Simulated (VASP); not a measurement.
# CoO: which input changes matter, part 3 of 3

Which changes to a sound input spoil a run on CoO, which are harmless, and which give a warning? All runs use PBEsol. The start is a cell from a database of measured crystal structures.

VASP 6.6.1; PBEsol, spin-polarised from a ferromagnetic start (one magnetic atom a cell); plane waves and PAW (Co, O).

Still holding for the runs below: The cell holds one magnetic atom, so no antiferromagnetic order fits into it. Experiment finds antiferromagnetic order in this phase (below 291 K, arxiv:2004.06613), so this ferromagnetic run describes another state. Oxides and halides of Co are often magnetic insulators, and a metal at this level, without U or exact exchange, may be an artefact.

So far. Step 2 (Reference run): The pressure is -11.67 GPa and the largest force 0.000 eV/Å, so the cell is not at a minimum at these settings. Step 5 (Full relaxation (PBEsol), changed input): It ends with forces that vanish by symmetry and a pressure of -0.03 GPa.

### Step 7. Total energy, forces and stress (PBEsol), changed input, try 2

A single point gives energy, forces and stress at these settings. Some settings are moved from the usual, to see what they do.

Contents of INCAR:

```
SYSTEM = CoO
PREC = Accurate
ENCUT = 520
EDIFF = 1E-06
NELM = 100
ISMEAR = -1
SIGMA = 0.05
LREAL = .FALSE.
ALGO = All
GGA = PS
NBANDS = 16
ISPIN = 2
MAGMOM = 2 0
LASPH = .TRUE.
LMAXMIX = 4
LORBIT = 11
LWAVE = .FALSE.
LCHARG = .FALSE.
KPAR = 2
ISIF = 2
```

Contents of POSCAR:

```
CoO
1.0
    0.0000000000      2.1315000000      2.1315000000
    2.1315000000      0.0000000000      2.1315000000
    2.1315000000      2.1315000000      0.0000000000
Co O
1 1
Direct
    0.0000000000      0.0000000000      0.0000000000
    0.5000000000      0.5000000000      0.5000000000
```

Contents of KPOINTS:

```
Automatic mesh
0
Monkhorst-Pack
6 6 6
0 0 0
```

PAW data sets: Co and O (PBE family, release 64).

The run is started by

```bash
mpirun -np 2 vasp_std
```

Log:

```text
[... set-up lines as in an earlier step ...]
 entering main loop
       N       E                     dE             d eps       ncg     rms           ort
DAV:   1     0.689308290162E+02    0.68931E+02   -0.87707E+03   448   0.138E+03
DAV:   2    -0.124866541272E+02   -0.81417E+02   -0.70784E+02   448   0.228E+02
DAV:   3    -0.162547889477E+02   -0.37681E+01   -0.37019E+01   448   0.531E+01
DAV:   4    -0.162967233211E+02   -0.41934E-01   -0.41915E-01   448   0.536E+00
DAV:   5    -0.162978848235E+02   -0.11615E-02   -0.11615E-02   448   0.840E-01
SDA:   6    -0.442005668301E+01    0.11878E+02   -0.11615E-02   448   0.536E+02   0.000E+00
 gam= 0.000 g(H,U,f)=  0.172E+02 0.340E+02 0.237E+01 ort(H,U,f) = 0.000E+00 0.000E+00 0.000E+00
 gam= 0.000 trial= 0.400  step=  0.3193 mean=  0.4000
CGA:   7    -0.131841282307E+02   -0.87641E+01   -0.85589E+01   448   0.200E+01  -0.894E+00
 gam= 0.037 g(H,U,f)=  0.155E+01 0.421E+00 0.278E-01 ort(H,U,f) =-0.473E+01 0.370E+01 0.133E+00
 gam= 0.037 trial= 0.392  step=  0.6551 mean=  0.3919
CGA:   8    -0.138175939592E+02   -0.63347E+00   -0.64447E+00   448   0.302E+00  -0.790E-01
 gam= 0.151 g(H,U,f)=  0.219E+00 0.659E-01 0.176E-01 ort(H,U,f) = 0.737E-01-0.147E+00-0.553E-02
 gam= 0.151 trial= 0.418  step=  0.5492 mean=  0.4182
CGA:   9    -0.138974119715E+02   -0.79818E-01   -0.79675E-01   448   0.869E-01   0.240E-03
 gam= 0.288 g(H,U,f)=  0.494E-01 0.316E-01 0.589E-02 ort(H,U,f) =-0.286E-01 0.190E-01 0.984E-02
 gam= 0.288 trial= 0.431  step=  0.4980 mean=  0.4313
CGA:  10    -0.139191463140E+02   -0.21734E-01   -0.21661E-01   448   0.221E-01   0.143E-02
 gam= 0.254 g(H,U,f)=  0.106E-01 0.435E-02 0.711E-02 ort(H,U,f) =-0.117E-01 0.260E-02 0.105E-01
 gam= 0.254 trial= 0.438  step=  2.1821 mean=  0.4380
  continued last = 1.478  step=  1.4903 harm=  1.6397 4th-ord=  1.4903
  continued last = 2.217  step=  1.5078 harm=  1.4758 4th-ord=  1.5078
  steps along line     -0.43801E-04   0.43801E-04   0.43801E+00   0.14783E+01   0.22174E+01
  energies along line   0.98258E-06  -0.98258E-06  -0.88397E-02  -0.18912E-01  -0.13767E-01
CGA:  11    -0.139380542409E+02   -0.18908E-01   -0.18920E-01   448   0.232E-01  -0.394E-03
 gam= 1.049 g(H,U,f)=  0.163E-01 0.527E-02 0.155E-02 ort(H,U,f) =-0.943E-02 0.404E-02 0.500E-02
 gam= 1.049 trial= 0.545  step=  1.2438 mean=  0.5450
CGA:  12    -0.139514871335E+02   -0.13433E-01   -0.14146E-01   448   0.186E-01  -0.269E-02
 gam= 0.803 g(H,U,f)=  0.112E-01 0.278E-02 0.458E-02 ort(H,U,f) =-0.328E-02-0.612E-02 0.671E-02
 gam= 0.803 trial= 0.615  step=  0.5282 mean=  0.6149
CGA:  13    -0.139557053147E+02   -0.42182E-02   -0.43415E-02   448   0.412E-02   0.964E-03
 gam= 0.221 g(H,U,f)=  0.315E-02 0.799E-03 0.167E-03 ort(H,U,f) = 0.137E-02-0.129E-02 0.886E-03
 gam= 0.221 trial= 0.606  step=  0.6896 mean=  0.6062
CGA:  14    -0.139572041071E+02   -0.14988E-02   -0.14927E-02   448   0.118E-02   0.863E-04
 gam= 0.288 g(H,U,f)=  0.605E-03 0.504E-03 0.756E-04 ort(H,U,f) =-0.111E-03 0.314E-03-0.117E-03
 gam= 0.288 trial= 0.615  step=  0.7256 mean=  0.6145
CGA:  15    -0.139576422610E+02   -0.43815E-03   -0.43891E-03   448   0.621E-03  -0.979E-05
 gam= 0.524 g(H,U,f)=  0.292E-03 0.298E-03 0.313E-04 ort(H,U,f) =-0.219E-03 0.164E-03 0.459E-04
 gam= 0.524 trial= 0.626  step=  0.6660 mean=  0.6256
CGA:  16    -0.139578472605E+02   -0.20500E-03   -0.20509E-03   448   0.272E-03  -0.279E-05
 gam= 0.438 g(H,U,f)=  0.215E-03 0.340E-04 0.230E-04 ort(H,U,f) =-0.137E-03 0.120E-03 0.140E-04
 gam= 0.438 trial= 0.630  step=  0.8264 mean=  0.6297
CGA:  17    -0.139579588495E+02   -0.11159E-03   -0.11196E-03   448   0.662E-04  -0.263E-05
 gam= 0.243 g(H,U,f)=  0.495E-04 0.525E-05 0.114E-04 ort(H,U,f) =-0.318E-05-0.919E-05 0.975E-05
 gam= 0.243 trial= 0.649  step=  0.7466 mean=  0.6493
CGA:  18    -0.139579833054E+02   -0.24456E-04   -0.24459E-04   448   0.316E-04   0.169E-06
 gam= 0.478 g(H,U,f)=  0.181E-04 0.118E-04 0.169E-05 ort(H,U,f) =-0.297E-06-0.271E-05 0.317E-05
 gam= 0.478 trial= 0.659  step=  0.6093 mean=  0.6591
CGA:  19    -0.139579929594E+02   -0.96539E-05   -0.96598E-05   448   0.135E-04   0.159E-06
 gam= 0.427 g(H,U,f)=  0.692E-05 0.377E-05 0.282E-05 ort(H,U,f) =-0.549E-05 0.973E-06 0.468E-05
 gam= 0.427 trial= 0.654  step=  0.9211 mean=  0.6541
CGA:  20    -0.139579991949E+02   -0.62355E-05   -0.62527E-05   448   0.506E-05  -0.919E-07
 gam= 0.375 g(H,U,f)=  0.376E-05 0.111E-05 0.184E-06 ort(H,U,f) =-0.237E-05 0.204E-05 0.234E-06
 gam= 0.375 trial= 0.681  step=  0.8115 mean=  0.6808
CGA:  21    -0.139580012312E+02   -0.20363E-05   -0.20391E-05   448   0.156E-05  -0.519E-07
 gam= 0.309 g(H,U,f)=  0.117E-05 0.248E-06 0.143E-06 ort(H,U,f) =-0.183E-06 0.386E-06-0.255E-06
 gam= 0.309 trial= 0.694  step=  0.7345 mean=  0.6939
CGA:  22    -0.139580017980E+02   -0.56682E-06   -0.56777E-06   448   0.807E-06  -0.514E-07
 gam= 0.517 g(H,U,f)=  0.443E-06 0.354E-06 0.105E-07 ort(H,U,f) = 0.112E-06-0.177E-06 0.141E-07
 gam= 0.517 trial= 0.698  step=  0.5497 mean=  0.6979
 final diagonalization occupied
   1 F= -.13958002E+02 E0= -.13942400E+02  d E =-.312031E-01  mag=     2.9723
```

Elapsed: 18 s, on 2 MPI ranks of AMD EPYC 7R43, shared host; peak memory 0.26 GiB; 34 s of CPU time.

OUTCAR, selected parts (step 7):

```text
The static configuration has the point symmetry O_h .

 Found     28 irreducible k-points:

   k-points           NKPTS =     28   k-points in BZ     NKDIM =     28   number of bands    NBANDS=     16

   NELECT =      15.0000    total number of electrons

 E-fermi :   7.7854

 spin component 1
 k-point     1 :       0.0833    0.0833    0.0833
  band No.  band energies     occupation
    ...
      5       4.6549      1.00000
      6       4.6549      1.00000
      7       4.9506      1.00000
      8       5.3330      1.00000
      9       5.3330      1.00000
     10       9.1197      0.00000
     11      22.9198      0.00000
     12      25.4343      0.00000
     13      25.4343      0.00000
     14      26.3515      0.00000
    ...

 k-point     2 :       0.2500    0.0833    0.0833
  band No.  band energies     occupation
    ...
      5       4.8170      1.00000
      6       4.8462      1.00000
      7       5.3438      1.00000
      8       5.8517      1.00000
      9       6.7437      1.00000
     10      10.8810      0.00000
     11      20.2407      0.00000
     12      22.6237      0.00000
     13      24.5042      0.00000
     14      26.8266      0.00000
    ...

 k-point     3 :       0.4167    0.0833    0.0833
  band No.  band energies     occupation
    ...
      5       5.1693      1.00000
      6       5.2079      1.00000
      7       5.7104      1.00000
      8       7.0061      1.00000
      9       7.6883      0.87529
     10      12.6831      0.00000
     11      17.4940      0.00000
     12      20.9038      0.00000
     13      21.8751      0.00000
     14      28.4740      0.00000
    ...

 k-point     4 :      -0.4167    0.0833    0.0833
  band No.  band energies     occupation
    ...
      5       5.2855      1.00000
      6       5.3672      1.00000
      7       5.8712      1.00000
      8       7.5952      0.97835
      9       7.6741      0.90281
     10      13.0476      0.00000
     11      16.8792      0.00000
     12      20.4196      0.00000
     13      21.1815      0.00000
     14      28.7089      0.00000
    ...

  Total       -1.3188768     -1.3188768     -1.3188768      0.0000000      0.0000000     -0.0000000
  in kB     -109.1010223   -109.1010223   -109.1010223      0.0000000      0.0000000     -0.0000000
  external PRESSURE =    -109.1010223 kB  Pullay stress =       0.0000000 kB

 POSITION                                       TOTAL-FORCE (eV/Angst)
 -----------------------------------------------------------------------------------
      0.00000      0.00000      0.00000         0.000000      0.000000      0.000000
      2.13150      2.13150      2.13150        -0.000000     -0.000000      0.000000
 -----------------------------------------------------------------------------------
    total drift:                                0.000000     -0.000000     -0.000000

  FREE ENERGIE OF THE ION-ELECTRON SYSTEM (eV)
  ---------------------------------------------------
  free  energy   TOTEN  =       -13.9580017980 eV

  energy  without entropy=      -13.9267986502  energy(sigma->0) =      -13.94240022

 total charge
# of ion       s       p       d       tot
------------------------------------------
    1        0.297   0.360   7.138   7.795
    2        1.550   3.400   0.000   4.950
--------------------------------------------------
tot          1.848   3.760   7.138  12.746

 magnetization (x)
# of ion       s       p       d       tot
------------------------------------------
    1        0.019   0.017   2.553   2.590
    2        0.029   0.299   0.000   0.328
--------------------------------------------------
tot          0.049   0.316   2.553   2.918

[... 6 parts as in an earlier step ...]

[... 10 further parts left out ...]
```

The run converged; its settings lie outside those of the reference runs, so its numbers are set aside.

Against the sound run on this cell (reference run) the energy at zero smearing moves by -0.2 meV an atom and the pressure by +0.76 GPa.

Settings moved from the usual: ALGO = All, k-mesh = 6×6×6 and shifted = True.

The mesh holds 28 irreducible points against 56. ALGO acts on the way to self-consistency or on speed; a fully converged result doesn't depend on them, though slow mixing can meet EDIFF with the stress still off.

### Step 8. Full relaxation (PBEsol)

The start need not lie at this functional's minimum. ISIF = 3 frees volume, shape and positions, and EDIFFG sets the threshold on forces and stress at which the search stops.

INCAR: that of step 7 with these lines changed.

```diff
@@ -8,3 +8,3 @@
 LREAL = .FALSE.
-ALGO = All
+ALGO = Normal
 GGA = PS
@@ -19,2 +19,5 @@
 KPAR = 2
-ISIF = 2
+IBRION = 2
+NSW = 60
+ISIF = 3
+EDIFFG = -0.01
```

POSCAR is that of step 7.

Contents of KPOINTS:

```
Automatic mesh
0
Gamma
11 11 11
0 0 0
```

The run is started by

```bash
mpirun -np 2 vasp_std
```

Log:

```text
[... set-up lines as in an earlier step ...]
 entering main loop
       N       E                     dE             d eps       ncg     rms          rms(c)
[... 15 cycles as in an earlier step ...]
   1 F= -.13958416E+02 E0= -.13942016E+02  d E =-.139584E+02  mag=     2.9348
 curvature:   0.00 expect dE= 0.000E+00 dE for cont linesearch  0.000E+00
 trial: gam= 0.00000 g(F)=  0.246E-59 g(S)=  0.144E+00 ort = 0.000E+00 (trialstep = 0.100E+01)
 search vector abs. value=  0.144E+00
 bond charge predicted
       N       E                     dE             d eps       ncg     rms          rms(c)
DAV:   1    -0.151322926858E+02   -0.11739E+01   -0.15476E+01  4096   0.584E+01    0.848E+00
DAV:   2    -0.140960110006E+02    0.10363E+01   -0.17433E+00  4432   0.232E+01    0.412E+00
DAV:   3    -0.140382580343E+02    0.57753E-01   -0.34379E-01  4744   0.105E+01    0.356E+00
DAV:   4    -0.140077612908E+02    0.30497E-01   -0.63530E-02  5312   0.503E+00    0.816E-01
DAV:   5    -0.139969361992E+02    0.10825E-01   -0.16119E-02  5408   0.145E+00    0.427E-01
DAV:   6    -0.139969275535E+02    0.86457E-05   -0.12828E-03  4688   0.486E-01    0.175E-01
DAV:   7    -0.139969112646E+02    0.16289E-04   -0.22707E-04  4360   0.133E-01    0.100E-01
DAV:   8    -0.139969362987E+02   -0.25034E-04   -0.18967E-05  5256   0.669E-02    0.683E-02
DAV:   9    -0.139969237167E+02    0.12582E-04   -0.22039E-05  5272   0.761E-02    0.686E-03
DAV:  10    -0.139969234890E+02    0.22768E-06   -0.15148E-06  3352   0.134E-02
   2 F= -.13996923E+02 E0= -.13979251E+02  d E =-.385077E-01  mag=     2.4364
[...]
3 F= -.14006185E+02 E0= -.13989487E+02  d E =-.477691E-01  mag=     2.7457
 curvature:  -0.35 expect dE=-0.538E-04 dE for cont linesearch -0.538E-04
 ZBRENT: interpolating
 opt :   0.6642  next Energy=   -14.006236 (dE=-0.478E-01)
 bond charge predicted
       N       E                     dE             d eps       ncg     rms          rms(c)
DAV:   1    -0.140067457696E+02   -0.56040E-03   -0.74525E-03  4064   0.130E+00    0.182E-01
DAV:   2    -0.140062632018E+02    0.48257E-03   -0.85163E-04  4536   0.506E-01    0.901E-02
DAV:   3    -0.140062346151E+02    0.28587E-04   -0.14135E-04  4680   0.203E-01    0.783E-02
DAV:   4    -0.140062241064E+02    0.10509E-04   -0.26636E-05  5400   0.107E-01    0.180E-02
DAV:   5    -0.140062190115E+02    0.50949E-05   -0.77596E-06  5264   0.305E-02    0.924E-03
DAV:   6    -0.140062188311E+02    0.18033E-06   -0.50745E-07  1920   0.111E-02
   4 F= -.14006219E+02 E0= -.13989636E+02  d E =-.478030E-01  mag=     2.7562
 curvature:  -0.33 expect dE=-0.946E-07 dE for cont linesearch -0.946E-07
 trial: gam=-0.00140 g(F)=  0.240E-60 g(S)=  0.285E-06 ort = 0.202E-03 (trialstep = 0.933E+00)
 search vector abs. value=  0.101E-09
 reached required accuracy - stopping structural energy minimisation
```

Run time: 64 s. Hardware: 2 MPI ranks; peak memory 0.26 GiB.

Parts of OUTCAR (step 8):

```text
   NELECT =      15.0000    total number of electrons

 E-fermi :   8.7852

 spin component 1
 k-point     1 :       0.0000    0.0000    0.0000
  band No.  band energies     occupation
    ...
      5       5.5217      1.00000
      6       5.5217      1.00000
      7       5.6120      1.00000
      8       5.6120      1.00000
      9       5.6120      1.00000
     10       9.9959      0.00000
     11      25.5517      0.00000
     12      27.2371      0.00000
     13      27.2371      0.00000
     14      27.2371      0.00000
    ...

 k-point     2 :       0.0909    0.0000    0.0000
  band No.  band energies     occupation
    ...
      5       5.6653      1.00000
      6       5.6653      1.00000
      7       5.9373      1.00000
      8       6.3594      1.00000
      9       6.3594      1.00000
     10      10.5694      0.00000
     11      24.0674      0.00000
     12      26.9777      0.00000
     13      26.9777      0.00000
     14      27.9856      0.00000
    ...

  Total       -0.0019840     -0.0019840     -0.0019840     -0.0000000      0.0000000      0.0000000
  in kB       -0.1757681     -0.1757681     -0.1757681     -0.0000000      0.0000000      0.0000000
  external PRESSURE =      -0.1757681 kB  Pullay stress =       0.0000000 kB

 POSITION                                       TOTAL-FORCE (eV/Angst)
 -----------------------------------------------------------------------------------
      0.00000      0.00000      0.00000        -0.000000      0.000000      0.000000
      2.08333      2.08333      2.08333         0.000000     -0.000000     -0.000000
 -----------------------------------------------------------------------------------
    total drift:                                0.000000     -0.000000     -0.000000

  FREE ENERGIE OF THE ION-ELECTRON SYSTEM (eV)
  ---------------------------------------------------
  free  energy   TOTEN  =       -14.0062188311 eV

  energy  without entropy=      -13.9730535236  energy(sigma->0) =      -13.98963618

 magnetization (x)
# of ion       s       p       d       tot
------------------------------------------
    1        0.021   0.019   2.392   2.431
    2        0.031   0.247   0.000   0.278
--------------------------------------------------
tot          0.051   0.266   2.392   2.709

[... 8 parts as in an earlier step ...]

[... 15 further parts left out ...]
```

CONTCAR:

```
CoO
   1.00000000000000
    -0.0000000000000000    2.0833334917529123    2.0833334917529123
     2.0833334917529123   -0.0000000000000000    2.0833334917529123
     2.0833334917529123    2.0833334917529123   -0.0000000000000000
  Co              O
     1     1
Direct
     0.0000000000000000    0.0000000000000000    0.0000000000000000
     0.5000000000000000    0.5000000000000000    0.5000000000000000
```

The steps of the relaxation:

| step | energy less that of the first step (eV) | largest force (eV/Å) | pressure (GPa) | volume (Å³) |
| --- | --- | --- | --- | --- |
| 1 | 0.0000 | 0.0000 | -11.67 | 19.37 |
| 2 | -0.0385 | 0.0000 | 4.46 | 17.46 |
| 3 | -0.0478 | 0.0000 | 0.41 | 18.04 |
| 4 | -0.0478 | 0.0000 | -0.02 | 18.08 |

| conventional cell, symmetrised | before | after | change |
| --- | --- | --- | --- |
| a (Å) | 4.263 | 4.167 | -2.3 % |
| b (Å) | 4.263 | 4.167 | -2.3 % |
| c (Å) | 4.263 | 4.167 | -2.3 % |
| volume (Å³/atom) | 9.68 | 9.04 | -6.6 % |

The relaxed structure:

```cif
data_structure
_symmetry_space_group_name_H-M 'P 1'
_symmetry_Int_Tables_number 1
_cell_length_a 2.9463
_cell_length_b 2.9463
_cell_length_c 2.9463
_cell_angle_alpha 60.000
_cell_angle_beta 60.000
_cell_angle_gamma 60.000
_cell_volume 18.08
loop_
_atom_site_label
_atom_site_type_symbol
_atom_site_fract_x
_atom_site_fract_y
_atom_site_fract_z
_atom_site_occupancy
Co1 Co 0.00000 0.00000 0.00000 1
O2 O 0.50000 0.50000 0.50000 1
```

This step gave:

```
free energy (TOTEN)                               : -14.01 eV
Fermi energy                                      : 8.785 eV
pressure                                          : -0.01758 GPa
moment of the cell, from the last line of the log : 2.756 μB
```

It ends with forces that vanish by symmetry and a pressure of -0.02 GPa.

### Step 9. The runs together

| changed | job | ended | energy (meV/atom) | pressure (GPa) | volume (%) |
| --- | --- | --- | --- | --- | --- |
| GGA = ZZ | single point | refused | - | - | - |
| ISYM = 3, IMIX = 1, AMIX = 0.4 | single point | crashed | - | - | - |
| ISMEAR = 0, SIGMA = 0.1 | relaxation | converged | - | - | +0.1 |
| GGA = XX | relaxation | refused | - | - | - |
| ALGO = All, k = 6×6×6, shifted = True | single point | converged | -0.19 | +0.76 | - |

### Step 10. Outcome

```yaml
gga_zz_single_point: refused
isym_3_imix_1_amix_0p4_single_point: crashed
ismear_0_sigma_0p1_relaxation: converged, volume +0.1 %
gga_xx_relaxation: refused
algo_all_k_6x6x6_shifted_true_single_point: converged, -0.19 meV/atom
```

In words: Changes that show themselves, by a stop, a warning or no convergence: GGA = ZZ; ISYM = 3, IMIX = 1, AMIX = 0.4; GGA = XX (where several settings stand together, the step names the one at fault, if it is known). Differences of single points are from the reference run, and of volumes from the sound relaxation. A metal found without U or exact exchange in such a compound may be an artefact of the functional and of the small cell. Only the typed magnetic starts were tried, so the magnetic ground state may differ and with it the other results. Only ferromagnetic starts were used, while the crystal orders antiferromagnetically, so what depends on the order belongs to another state.

[Lines on the potential files, build, host, timing and source positions are cut from VASP's logs without a mark.]

[Logs are printed without paths, hosts, clocks, repeated set-up lines and the standing remarks that a program may print on its own settings, such as how far it seeks lower states.]

[Hosts, paths, dates, database ids (printed as entryN), source tags and the programs' standing remarks are cut or masked in the printed files.]
